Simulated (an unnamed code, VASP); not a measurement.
## TiPd (Pd-Ti stack, (100) layers) in two plane-wave programs

One calculation is typed for both programs; each brings its own data sets. How far apart do they land? The cell is taken from a series of runs on this material, whose earlier steps may have relaxed, scaled, displaced or heated it; both programs get it as it stands. Other levels of theory on this material are compared in a session of their own.

Program: the unnamed code. Level of theory: plane waves, with VASP 6.6.1 beside it; LDA. Results are calculated unless marked as measured.

### Step 1. Set-up

The cell holds 2 atoms: 1 Pd and 1 Ti. Its edges and angles: a = 2.632 Å, b = 2.632 Å, c = 27.933 Å, α = 90.0°, β = 90.0°, γ = 90.0°. It derives from TiPd. Vacuum lies along c.

### Step 2. The unnamed code: zone-centre phonons, LDA

The unnamed code runs on its PAW soft_1 files.

Second derivatives magnify differences that forces hide, and they need a tight electronic threshold.

input.yaml

```yaml
crystal:
  lattice:
    - [2.6316569374, 0.0, 0.0]
    - [0.0, 2.6316569374, 0.0]
    - [0.0, 0.0, 27.9332573082]
  atoms:
    - { symbol: Pd, position: [0.0, 0.0, 0.1999681324] }
    - { symbol: Ti, position: [0.5, 0.5, 0.2678122577] }
  periodic: [true, true, false]
kpoints:
  mp_grid: { grid: [6, 6, 1] }
hamiltonian:
  xc: lda
  pseudopotentials: { kind: paw, paw: { folder: soft_1 }, xc_functional: pbe }
scf:
  occupations: { method: methfessel_paxton, width: 0.2 }
output:
  eigenvalues: true
phonons:
  method: dfpt
  qmesh: [2, 2, 1]
  temperatures: { t_max: 1000, t_step: 50 }
  qpath:
    path: [[0.0, 0.0, 0.0], [0.0, 0.5, 0.0], [0.5, 0.5, 0.0], [0.0, 0.0, 0.0]]
    npoints: 10
```

On the command line:

```
> dft run input.yaml --threads 4 --pin off --max-ram 12288MiB --backend cpu --events-out ev --progress --plain --runs-dir out
```

Numbers of over 12 decimals in the logs are rounded to 6 here.

The program printed:

```text
Engine: dft, aarch64-unknown-linux-gnu
Pseudopotentials: kind: paw
Pseudopotential: Pd, paw, valence charge 18, recommended cutoff 420 eV (normal), soft_1/Pd.paw
Pseudopotential: Ti, paw, valence charge 12, recommended cutoff 420 eV (normal), soft_1/Ti.paw
Functional definition: SPW92
  exchange = slater_x
  correlation = pw_c
Crystal: 2 atoms, lattice volume = 193.455 Å³
Basis set: ecut = 420 eV, 3817 PW (Γ), exchange–correlation on 36×36×384 points (8 copies of the dense FFT grid, shifted against one another)
Bands: 19, of which v1, the nominal top of the filled ones, is band 15 counted from 1 (14 counted from 0)
Symmetry: 8 space group operations
k-points: 10 of 36
Non-local potential: Pd, projectors of the file, l = 0: 2, l = 1: 2, l = 2: 2, l = 3: 1
Non-local potential: Ti, projectors of the file, l = 0: 3, l = 1: 2, l = 2: 3, l = 3: 1
PAW form: soft (Blöchl's): semilocal exchange-correlation on the pseudo side does not see the compensation charge
PAW frozen core: Pd, regenerated for the run's functional, and the local potential with it (the file was generated under x = pbe(κ = 0.804, μ = 0.219515), c = pbe(β = 0.066725))
PAW frozen core: Ti, regenerated for the run's functional, and the local potential with it (the file was generated under x = pbe(κ = 0.804, μ = 0.219515), c = pbe(β = 0.066725))
PAW one-centre angular grid: Pd, 590 points (default); XC on 64 Gauss nodes
PAW one-centre angular grid: Ti, 590 points (default); XC on 64 Gauss nodes
Initial density: superposition of atomic densities (neutral atoms: chi_scale 0, normalization atom)
Initial wavefunctions: pseudopotential atomic-orbital guess
Functional: x = slater, c = lda
SCF iter   1: F=—  HF=-9303.349590 eV  |F-HF|=—  |Δ(HF+E_count)|=         —  Δρ=1.98e-1  dr2=3.46e2  ethr=3.10e-3  ⟨swp⟩=11.4  Hψ=1517  notcnv=0
preconditioner: auto → LDOS  [metal: Δε(μ)=0.042 eV  Ē_g=3.698 eV  σ=0.200 eV  W_gap=0.18  n_scr=16 (ndim 8)  ℏωp=10.0 eV  f_vac=0.768  D(μ)=2.07/eV (n_scr^D=12)  β→1.0]
SCF iter   2: F=—  HF=-9308.432952 eV  |F-HF|=—  |Δ(HF+E_count)|=    5.08e0  S|Δr|=    0.00e0  Δρ=1.62e-1  dr2=9.46e1  ethr=3.10e-3  ⟨swp⟩=10.6  Hψ=2460  notcnv=0
automatic band count: the SCF goes on with 23 bands, as 19 were too few: they end inside the smearing window of the response
SCF iter   3: F=—  HF=-9300.617653 eV  |F-HF|=—  |Δ(HF+E_count)|=    7.82e0  S|Δr|=    0.00e0  Δρ=1.03e-1  dr2=6.72e1  ethr=3.10e-3  ⟨swp⟩=4.8  Hψ=714  notcnv=0  defer=23
SCF iter   4: F=—  HF=-9295.454490 eV  |F-HF|=—  |Δ(HF+E_count)|=    5.16e0  S|Δr|=    0.00e0  Δρ=4.99e-2  dr2=2.50e1  ethr=3.10e-3  ⟨swp⟩=4.1  Hψ=712  notcnv=0  defer=23
SCF iter   5: F=—  HF=-9293.962353 eV  |F-HF|=—  |Δ(HF+E_count)|=    1.49e0  S|Δr|=    0.00e0  Δρ=1.94e-2  dr2=2.11e0  ethr=3.10e-3  ⟨swp⟩=4.1  Hψ=565  notcnv=0  defer=23
SCF iter   6: F=—  HF=-9293.979653 eV  |F-HF|=—  |Δ(HF+E_count)|=   1.73e-2  S|Δr|=    0.00e0  Δρ=2.36e-2  dr2=4.35e0  ethr=3.10e-3  ⟨swp⟩=3.4  Hψ=539  notcnv=0  defer=26
SCF iter   7: F=—  HF=-9293.805777 eV  |F-HF|=—  |Δ(HF+E_count)|=   1.74e-1  S|Δr|=    0.00e0  Δρ=3.22e-3  dr2=8.52e-2  ethr=3.10e-3  ⟨swp⟩=2.6  Hψ=391  notcnv=0  defer=26
SCF iter   8: F=—  HF=-9293.805051 eV  |F-HF|=—  |Δ(HF+E_count)|=   7.26e-4  S|Δr|=    0.00e0  Δρ=2.15e-3  dr2=1.07e-2  ethr=2.84e-4  ⟨swp⟩=2.5  Hψ=343  notcnv=0  defer=26
SCF iter   9: F=—  HF=-9293.804342 eV  |F-HF|=—  |Δ(HF+E_count)|=   7.09e-4  S|Δr|=    0.00e0  Δρ=8.54e-4  dr2=2.14e-3  ethr=3.55e-5  ⟨swp⟩=3.1  Hψ=399  notcnv=0  defer=26
SCF iter  10: F=—  HF=-9293.804553 eV  |F-HF|=—  |Δ(HF+E_count)|=   2.10e-4  S|Δr|=    0.00e0  Δρ=6.00e-4  dr2=2.41e-3  ethr=7.15e-6  ⟨swp⟩=3.2  Hψ=340  notcnv=0  defer=26
SCF iter  11: F=—  HF=-9293.804494 eV  |F-HF|=—  |Δ(HF+E_count)|=   5.83e-5  S|Δr|=    0.00e0  Δρ=3.96e-4  dr2=6.82e-4  ethr=7.15e-6  ⟨swp⟩=1.2  Hψ=227  notcnv=0  defer=26
SCF iter  12: F=—  HF=-9293.804448 eV  |F-HF|=—  |Δ(HF+E_count)|=   4.59e-5  S|Δr|=    0.00e0  Δρ=1.93e-4  dr2=2.47e-4  ethr=2.27e-6  ⟨swp⟩=1.8  Hψ=248  notcnv=0  defer=26
SCF iter  13: F=—  HF=-9293.804437 eV  |F-HF|=—  |Δ(HF+E_count)|=   1.14e-5  S|Δr|=    0.00e0  Δρ=6.38e-5  dr2=4.18e-5  ethr=8.25e-7  ⟨swp⟩=2.2  Hψ=261  notcnv=0  defer=26
SCF iter  14: F=—  HF=-9293.804439 eV  |F-HF|=—  |Δ(HF+E_count)|=   1.81e-6  S|Δr|=    0.00e0  Δρ=1.50e-5  dr2=1.56e-6  ethr=1.39e-7  ⟨swp⟩=2.2  Hψ=289  notcnv=0  defer=26
SCF iter  15: F=—  HF=-9293.804441 eV  |F-HF|=—  |Δ(HF+E_count)|=   2.11e-6  S|Δr|=    0.00e0  Δρ=6.76e-6  dr2=1.03e-7  ethr=5.21e-9  ⟨swp⟩=3.2  Hψ=391  notcnv=0  defer=26
SCF iter  16: F=—  HF=-9293.804441 eV  |F-HF|=—  |Δ(HF+E_count)|=   2.11e-8  S|Δr|=    0.00e0  Δρ=2.89e-6  dr2=1.51e-8  ethr=3.43e-10  ⟨swp⟩=3.9  Hψ=458  notcnv=0  defer=26
SCF iter  17: F=—  HF=-9293.804441 eV  |F-HF|=—  |Δ(HF+E_count)|=   3.58e-8  S|Δr|=    0.00e0  Δρ=1.10e-6  dr2=2.42e-9  ethr=5.02e-11  ⟨swp⟩=2.9  Hψ=422  notcnv=0  defer=26
SCF iter  18: F=—  HF=-9293.804441 eV  |F-HF|=—  |Δ(HF+E_count)|=   5.79e-9  S|Δr|=    0.00e0  Δρ=4.10e-7  dr2=3.77e-10  ethr=8.08e-12  ⟨swp⟩=3.4  Hψ=380  notcnv=0  defer=26
SCF iter  19: F=—  HF=-9293.804441 eV  |F-HF|=—  |Δ(HF+E_count)|=   1.60e-9  S|Δr|=    0.00e0  Δρ=1.18e-7  dr2=4.90e-11  ethr=1.26e-12  ⟨swp⟩=3.6  Hψ=461  notcnv=0  defer=26
SCF iter  20: F=-9293.804441 eV  HF=-9293.804441 eV  |F-HF|=4.80e-10  |Δ(HF+E_count)|=   1.35e-9  S|Δr|=    0.00e0  Δρ=2.99e-8  dr2=6.51e-13  ethr=1.00e-12  ⟨swp⟩=27.2  Hψ=2212  notcnv=0
SCF 1 converged in 20 iterations: F = -9293.804441 eV  dr2 = 6.51e-13
  greatest PAW one-centre occupation: 0.999 electrons in one spin orbital (limit 2), on the Pd atom at site 0 (counted from 0), in its partial waves of l = 0
phonons: the bands overlap, so this run is a metal and interpolates without the dipole-dipole term. If the crystal is really an insulator or semiconductor, its LO-TO splitting is missing
NSCF: frozen V_eff on 10 k-points
WARN: eigensolver did not converge (k=2): 1 band(s) unlocked after 2 eigensolves, warm-restarted (20 sweeps on the last) at ethr=1.82e-12 eV (storage-precision floor; scheduled 1.00e-12 eV) (lowest unlocked band 22, counted from 0; max residual 4.64e-6 eV among the unlocked bands, 4.64e-6 eV over every band; other slots of this pass that fall short are told together in one closing line; warning suppressed until the next SCF loop or pass starts)
WARN: eigensolver did not converge in 5 slots of this pass, the one above among them; of largest residual over every band (k=3): 1 band(s) unlocked (lowest unlocked band 22, counted from 0; max residual 4.86e-5 eV among the unlocked bands, 4.86e-5 eV over every band); of lowest unlocked band (k=2): band 22
NSCF: frozen V_eff on 16 k-points
DFPT response loops at q = (0, 0, 0) (fractional): preconditioner auto → none (partly filled bands, converged f_vac=0.775); β = 0.50; Broyden in place of MSR1
NSCF: frozen V_eff on 32 k-points
DFPT response loops at q = (0, -0.5, 0) (fractional): mixed as the last ones told, above
NSCF: frozen V_eff on 32 k-points
DFPT response loops at q = (-0.5, -0.5, 0) (fractional): mixed as the last ones told, above
SCF converged after 20 iterations
Stability not checked: this state was not tested for a lower state beside it, because cold or Methfessel-Paxton smearing, or corrected tetrahedra, fill the levels in a way that the test cannot read (fill_not_monotonic; see scf.lower_state_search)
Free energy (F): -9293.804441 eV
Harris-Foulkes:  -9293.804441 eV  (|F-HF|=4.80e-10)
Internal energy: -9293.804939 eV  (E = F + TS)
E sigma→0 (E₀):  -9293.804565 eV
Entropy (-TS):   0.000498 eV (0.249 meV/atom)
Fermi energy:    -4.762610 eV
--- Per-component energies (eV) ---
  E_band       = -957.139924
  E_kinetic    = 733.851518
  E_local      = -71204.263945  (includes V_loc(G=0)·N_el)
  E_nonlocal   = 441.291243
  E_hartree    = 34998.902236
  E_xc         = -252.808028
  E_vxc        = -319.884869  (∫ρ·V_xc dr)
  E_paw        = -4677.999395  (= ΣΔE_a)
  E_vpaw       = -605.938403  (= ΣTr[D̂ρ^β])
  E_aug_tail   = 0.000107  (compensation charges beyond the density's cutoff)
  E_ewald      = 30666.214642
  E_core_change = 1.006685  (= ΣΔE_core)
  E_smearing   = 0.000498  (= −TS)
  E_closure    = 0.000000  (closes the sum)
  Σ components = -9293.804441   (vs F -9293.804441, Δ=0.00e0)
--- Band table (eV; the first three rows and the last of 10) ---
  k-point 0: bands = [... 11 lower, -6.5138, -6.5138, -6.1387, -5.8345, -5.4322, -4.7481, -3.0577, -1.9774 (-1.9774°), ... 4 higher]
  k-point 1: bands = [... 11 lower, -7.3721, -6.4618, -5.8724, -5.6697, -5.3551, -4.4944, -3.3901, -1.9003, ... 4 higher]
  k-point 2: bands = [... 11 lower, -6.7886, -6.6750, -6.3302, -5.4855, -4.8716, -3.4388, -2.6171, -2.2641, ... 4 higher]
  k-point 9: bands = [... 11 lower, -8.3049, -5.0490, -4.2827, -4.0590, -4.0590, -2.2072, 0.1291, 1.1494, ... 4 higher]
  ° read free of the cell's end (the report's vacuum.weakly_bound_levels)
--- Phonons (Γ-DFPT): 4 representative perturbations + reference (Σ response iterations 22) ---
  ASR residual: 1.541e-5 → 0.000e0 eV/Å²; symmetrization residual: 1.984e-5 eV/Å²
  ASR residual per site (eV/Å²): 1.07e-5 1.54e-5
  Γ frequencies (cm⁻¹): 0.00 0.00 0.00 116.17 116.17 253.63
--- Phonons (arbitrary-q DFPT): 3 irreducible q on the 2×2×1 mesh ---
  q = [0.0000, 0.0000, 0.0000] (star 1, of the zone-centre solve; hermiticity 5.08e-6, symmetrization 2.62e-12): -0.00 0.00 0.00 116.17 116.17 253.63
  q = [0.0000, -0.5000, 0.0000] (star 2, 6 solved perturbations on 16 of 36 k-point pairs; hermiticity 3.18e-6, symmetrization 2.27e-9): -58.58 70.71 123.87 132.86 241.00 281.68
  q = [-0.5000, -0.5000, 0.0000] (star 1, 4 solved perturbations in 52 linear systems a pass and spin channel, the states on 16 of 36 k-point pairs; hermiticity 2.87e-7, symmetrization 1.84e-9): 107.15 130.32 229.10 229.10 306.23 306.23
  sum rule: each row above includes the acoustic sum rule's correction from the zone centre's row sums; it moved no ω² by more than (0.30 cm⁻¹)²
  mesh force constants: q→R imaginary residual 9.37e-18; ASR residual 1.541e-5 → 0.000e0 eV/Å²; symmetrization residual 4.441e-15 eV/Å²
  interpolated dispersion: 31 rows × 6 modes
  density of states and harmonic sums: on the 24×24×1 q-mesh, interpolated from the force constants of a 2×2×1 supercell (no non-analytic term)
  largest difference from the sums on the solved wave vectors: F 1.90e-1 eV, S 2.78e-4 and C_V 8.79e-5 eV/K
  zero-point energy: 0.059381 eV/cell   skipped modes (ω ≤ 0): 29, of them read as no rigid motion or as one in doubt: 26 (2.257e-1 modes/cell left out, lowest -58.58 cm⁻¹)   left out of the sums: 3.85e-2 of the cell's modes: C_V's classical limit lies that fraction below 3 k_B per atom; for a crystal, a wire or a layer, F and S can be off by more, and a phonons.interpolated_qmesh denser along its periods is the remedy for the sampling
```

Run time: 33 s. Hardware: 4 threads of Arm Neoverse V1, shared host; peak memory 0.65 GiB.

(Continued in part 2 of 2.)

[Lines on the potential files, build, host, timing and source positions are cut from VASP's logs without a mark.]

[Logs are printed without paths, hosts, clocks, repeated set-up lines and the standing remarks that a program may print on its own settings, such as how far it seeks lower states.]

[Hosts, paths, dates, database ids (printed as entryN), source tags and the programs' standing remarks are cut or masked in the printed files.]

[VASP runs that did not converge can be left out without a line of their own.]
